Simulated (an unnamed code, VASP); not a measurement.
**Te2Pd in two plane-wave programs**

One calculation is typed for both programs; each brings its own data sets. How far apart do they land? The cell is taken from a series of runs on this material, whose earlier steps may have relaxed, scaled, displaced or heated it; both programs get it as it stands.

Calculated with the unnamed code; plane waves, with VASP 6.6.1 beside it; LDA.

**1. The structure**

The cell holds 3 atoms: 1 Pd and 2 Te. Its edges and angles: a = 3.750 Å, b = 3.722 Å, c = 31.000 Å, α = 90.0°, β = 90.0°, γ = 120.2°. Vacuum lies along c.

Coordinates:

```cif
data_structure
_symmetry_space_group_name_H-M 'P 1'
_symmetry_Int_Tables_number 1
_cell_length_a 3.7504
_cell_length_b 3.7223
_cell_length_c 31.0000
_cell_angle_alpha 90.000
_cell_angle_beta 90.000
_cell_angle_gamma 120.250
_cell_volume 373.83
loop_
_atom_site_label
_atom_site_type_symbol
_atom_site_fract_x
_atom_site_fract_y
_atom_site_fract_z
_atom_site_occupancy
Pd1 Pd 0.33218 0.66436 0.32258 1
Te2 Te 0.66724 0.33449 0.37299 1
Te3 Te 0.66724 0.33449 0.27217 1
```

**2. The unnamed code: zone-centre phonons, LDA**

The unnamed code runs on its PAW soft_1 files.

Second derivatives magnify differences that forces hide, and they need a tight electronic threshold.

The input, input.yaml:

```yaml
crystal:
  lattice:
    - [3.7503792358, 0.0, 0.0]
    - [-1.8751896179, 3.2154444551, 0.0]
    - [0.0, 0.0, 31.0]
  atoms:
    - { symbol: Pd, position: [0.3321812121, 0.6643624242, 0.3225806452] }
    - { symbol: Te, position: [0.6672427273, 0.3344854546, 0.3729870293] }
    - { symbol: Te, position: [0.6672427273, 0.3344854546, 0.272174261] }
  periodic: [true, true, false]
kpoints:
  mp_grid: { grid: [15, 15, 1] }
hamiltonian:
  xc: lda
  pseudopotentials: { kind: paw, paw: { folder: soft_1 }, xc_functional: pbe }
scf:
  occupations: { method: methfessel_paxton, width: 0.2 }
output:
  eigenvalues: true
phonons:
  method: dfpt
```

On the command line:

```
$ dft run input.yaml --threads 4 --pin off --max-ram 16384MiB --backend cpu --events-out ev --progress --plain --runs-dir out
```

Numbers of over 12 decimals in the logs are rounded to 6 here.

The program printed:

```text
Warning: crystal.symmetry: narrowed to the stabiliser of the run's FFT grids — unitary ops 4 → 2. A phonons.method: dfpt run fills in the rows of the dynamical matrix that it does not solve by its symmetry operations, which is exact only for operations that map its FFT grids onto themselves: filled in by any other, the frequencies could depend on the order in which like atoms are typed, or, by more than the grids' own error, on where the crystal sits among the grids' points. Excluded: 2 operations. The run can therefore solve more perturbations, solve them on more k-points, or both, and cost more. [rest of the remark cut]
Engine: dft, aarch64-unknown-linux-gnu
Pseudopotentials: kind: paw
Pseudopotential: Pd, paw, valence charge 18, recommended cutoff 420 eV (normal), soft_1/Pd.paw
Pseudopotential: Te, paw, valence charge 16, recommended cutoff 420 eV (normal), soft_1/Te.paw
Functional definition: SPW92
  exchange = slater_x
  correlation = pw_c
Crystal: 3 atoms, lattice volume = 373.833 Å³
Basis set: ecut = 420 eV, 7347 PW (Γ), exchange–correlation on 54×54×432 points (8 copies of the dense FFT grid, shifted against one another)
Bands: 30, of which v1, the nominal top of the filled ones, is band 25 counted from 1 (24 counted from 0)
Symmetry: 4 space group operations
k-points: 64 of 225 (irreducible under 2 space group operations, time reversal used)
Non-local potential: Pd, projectors of the file, l = 0: 2, l = 1: 2, l = 2: 2, l = 3: 1
Non-local potential: Te, projectors of the file, l = 0: 2, l = 1: 2, l = 2: 2, l = 3: 1
PAW form: soft (Blöchl's): semilocal exchange-correlation on the pseudo side does not see the compensation charge
PAW frozen core: Pd, regenerated for the run's functional, and the local potential with it (the file was generated under x = pbe(κ = 0.804, μ = 0.219515), c = pbe(β = 0.066725))
PAW frozen core: Te, regenerated for the run's functional, and the local potential with it (the file was generated under x = pbe(κ = 0.804, μ = 0.219515), c = pbe(β = 0.066725))
PAW one-centre angular grid: Pd, 590 points (default); XC on 64 Gauss nodes
PAW one-centre angular grid: Te, 590 points (default); XC on 64 Gauss nodes
Initial density: superposition of atomic densities (neutral atoms: chi_scale 0, normalization atom)
Initial wavefunctions: pseudopotential atomic-orbital guess
Functional: x = slater, c = lda
SCF iter   1: F=—  HF=-20502.263647 eV  |F-HF|=—  |Δ(HF+E_count)|=         —  Δρ=6.18e-2  dr2=2.21e1  ethr=3.10e-3  ⟨swp⟩=16.5  Hψ=14390  notcnv=0
preconditioner: auto → LDOS  [metal: Δε(μ)=0.043 eV  Ē_g=7.881 eV  σ=0.200 eV  W_gap=0.18  n_scr=30 (ndim 8)  ℏωp=9.0 eV  f_vac=0.763  D(μ)=2.80/eV (n_scr^D=10)  β→1.0]
SCF iter   2: F=—  HF=-20499.869642 eV  |F-HF|=—  |Δ(HF+E_count)|=    2.39e0  S|Δr|=    0.00e0  Δρ=1.76e-2  dr2=2.27e0  ethr=3.10e-3  ⟨swp⟩=4.0  Hψ=5379  notcnv=0  defer=2
SCF iter   3: F=—  HF=-20499.654868 eV  |F-HF|=—  |Δ(HF+E_count)|=   2.15e-1  S|Δr|=    0.00e0  Δρ=2.00e-2  dr2=1.50e0  ethr=3.10e-3  ⟨swp⟩=4.3  Hψ=5489  notcnv=0  defer=7
SCF iter   4: F=—  HF=-20499.285440 eV  |F-HF|=—  |Δ(HF+E_count)|=   3.69e-1  S|Δr|=    0.00e0  Δρ=2.82e-3  dr2=9.44e-2  ethr=3.00e-3  ⟨swp⟩=3.9  Hψ=4565  notcnv=0  defer=7
SCF iter   5: F=—  HF=-20499.273656 eV  |F-HF|=—  |Δ(HF+E_count)|=   1.18e-2  S|Δr|=    0.00e0  Δρ=7.38e-4  dr2=4.14e-3  ethr=1.89e-4  ⟨swp⟩=3.0  Hψ=4096  notcnv=0  defer=7
SCF iter   6: F=—  HF=-20499.274717 eV  |F-HF|=—  |Δ(HF+E_count)|=   1.06e-3  S|Δr|=    0.00e0  Δρ=2.15e-4  dr2=4.06e-4  ethr=8.29e-6  ⟨swp⟩=3.2  Hψ=3560  notcnv=0  defer=7
SCF iter   7: F=—  HF=-20499.274755 eV  |F-HF|=—  |Δ(HF+E_count)|=   3.86e-5  S|Δr|=    0.00e0  Δρ=4.87e-5  dr2=2.17e-5  ethr=8.12e-7  ⟨swp⟩=3.1  Hψ=3591  notcnv=0  defer=7
SCF iter   8: F=—  HF=-20499.274758 eV  |F-HF|=—  |Δ(HF+E_count)|=   2.60e-6  S|Δr|=    0.00e0  Δρ=1.95e-5  dr2=2.62e-6  ethr=4.34e-8  ⟨swp⟩=3.5  Hψ=4010  notcnv=0  defer=7
SCF iter   9: F=—  HF=-20499.274835 eV  |F-HF|=—  |Δ(HF+E_count)|=   7.66e-5  S|Δr|=    0.00e0  Δρ=1.01e-5  dr2=5.54e-7  ethr=5.24e-9  ⟨swp⟩=3.7  Hψ=4238  notcnv=0  defer=7
SCF iter  10: F=—  HF=-20499.274834 eV  |F-HF|=—  |Δ(HF+E_count)|=   1.27e-7  S|Δr|=    0.00e0  Δρ=3.20e-6  dr2=5.24e-8  ethr=1.11e-9  ⟨swp⟩=3.0  Hψ=3846  notcnv=0  defer=7
SCF iter  11: F=—  HF=-20499.274835 eV  |F-HF|=—  |Δ(HF+E_count)|=   1.08e-7  S|Δr|=    0.00e0  Δρ=8.51e-7  dr2=2.94e-9  ethr=1.05e-10  ⟨swp⟩=3.9  Hψ=4483  notcnv=0  defer=7
SCF iter  12: F=—  HF=-20499.274835 eV  |F-HF|=—  |Δ(HF+E_count)|=   1.89e-8  S|Δr|=    0.00e0  Δρ=3.46e-7  dr2=3.93e-10  ethr=5.89e-12  ⟨swp⟩=3.3  Hψ=4175  notcnv=0  defer=7
SCF iter  13: F=—  HF=-20499.274835 eV  |F-HF|=—  |Δ(HF+E_count)|=  6.33e-10  S|Δr|=    0.00e0  Δρ=1.05e-7  dr2=4.57e-11  ethr=1.00e-12  ⟨swp⟩=3.1  Hψ=4203  notcnv=0  defer=7
SCF iter  14: F=-20499.274835 eV  HF=-20499.274835 eV  |F-HF|=5.46e-11  |Δ(HF+E_count)|=  9.75e-10  S|Δr|=    0.00e0  Δρ=1.71e-8  dr2=1.06e-12  ethr=1.00e-12  ⟨swp⟩=18.5  Hψ=16010  notcnv=0
SCF 1 converged in 14 iterations: F = -20499.274835 eV  dr2 = 1.06e-12
  greatest PAW one-centre occupation: 0.999 electrons in one spin orbital (limit 2), on the Te atom at site 2 (counted from 0), in its partial waves of l = 2
DFPT response loops at Γ: preconditioner auto → none (partly filled bands, converged f_vac=0.765); β = 0.50; Broyden in place of MSR1
SCF converged after 14 iterations
Stability not checked: this state was not tested for a lower state beside it, because cold or Methfessel-Paxton smearing, or corrected tetrahedra, fill the levels in a way that the test cannot read (fill_not_monotonic; see scf.lower_state_search)
Free energy (F): -20499.274835 eV
Harris-Foulkes:  -20499.274835 eV  (|F-HF|=5.46e-11)
Internal energy: -20499.266796 eV  (E = F + TS)
E sigma→0 (E₀):  -20499.272825 eV
Entropy (-TS):   -0.008038 eV (-2.679 meV/atom)
Fermi energy:    -4.539497 eV
--- Per-component energies (eV) ---
  E_band       = -1557.468079
  E_kinetic    = 797.255082
  E_local      = -121872.263795  (includes V_loc(G=0)·N_el)
  E_nonlocal   = 518.060513
  E_hartree    = 60301.766126
  E_xc         = -382.705696
  E_vxc        = -381.288825  (∫ρ·V_xc dr)
  E_paw        = -12719.130614  (= ΣΔE_a)
  E_vpaw       = -1222.763754  (= ΣTr[D̂ρ^β])
  E_aug_tail   = 0.000341  (compensation charges beyond the density's cutoff)
  E_ewald      = 52855.713227
  E_core_change = 2.038019  (= ΣΔE_core)
  E_smearing   = -0.008038  (= −TS)
  E_closure    = -0.000000  (closes the sum)
  Σ components = -20499.274835   (vs F -20499.274835, Δ=0.00e0)
--- Band table (eV; the first three rows and the last of 64) ---
  k-point 0: bands = [... 21 lower, -7.1976, -5.8993, -3.3138, -3.2244, -3.1331, -3.1033, -0.9640 (-0.9643°), -0.3779, ... 1 higher]
  k-point 1: bands = [... 21 lower, -7.2170, -5.8236, -3.6066, -3.4540, -3.4087, -3.1361, -0.8275 (-0.8280°), -0.3089, ... 1 higher]
  k-point 2: bands = [... 21 lower, -7.2867, -5.6434, -4.3826, -4.0747, -3.8186, -3.1448, -0.5982 (-0.5988°), -0.1169, ... 1 higher]
  k-point 63: bands = [... 21 lower, -7.8823, -6.9410, -6.8513, -5.9172, -4.4655, -3.3738, -0.5591, 1.1498, ... 1 higher]
  ° read free of the cell's end (the report's vacuum.weakly_bound_levels)
--- Phonons (Γ-DFPT): 9 representative perturbations + reference, on 64 of 225 k-points (Σ response iterations 40) ---
  ASR residual: 6.346e-5 → 0.000e0 eV/Å²; symmetrization residual: 3.209e-5 eV/Å²
  The last average, over the group as it would stand without the narrowing to the FFT grids, took up to 6.307e-6 eV/Å² of the zone centre's force constants
  ASR residual per site (eV/Å²): 6.35e-5 2.78e-5 3.23e-5
  Γ frequencies (cm⁻¹): 0.00 0.00 0.00 97.36 97.66 144.51 157.63 159.26 159.90
  non-analytic LO–TO correction: not included (Born effective charges unavailable; polar crystals: no LO–TO splitting at Γ)
```

Wall time 4.7 min (4 threads of Arm Neoverse V1, shared host); peak memory 2.2 GiB.

Reading the cycles: dr2 is the Hartree energy of the density residual (eV), the measure of convergence; HF is the Harris–Foulkes estimate of the energy, which meets the free energy F at convergence.

[end of part 1 of 2]

[Lines on the potential files, build, host, timing and source positions are cut from VASP's logs without a mark.]

[Logs are printed without paths, hosts, clocks, repeated set-up lines and the standing remarks that a program may print on its own settings, such as how far it seeks lower states.]

[Hosts, paths, dates, database ids (printed as entryN), source tags and the programs' standing remarks are cut or masked in the printed files.]

[VASP runs that did not converge can be left out without a line of their own.]
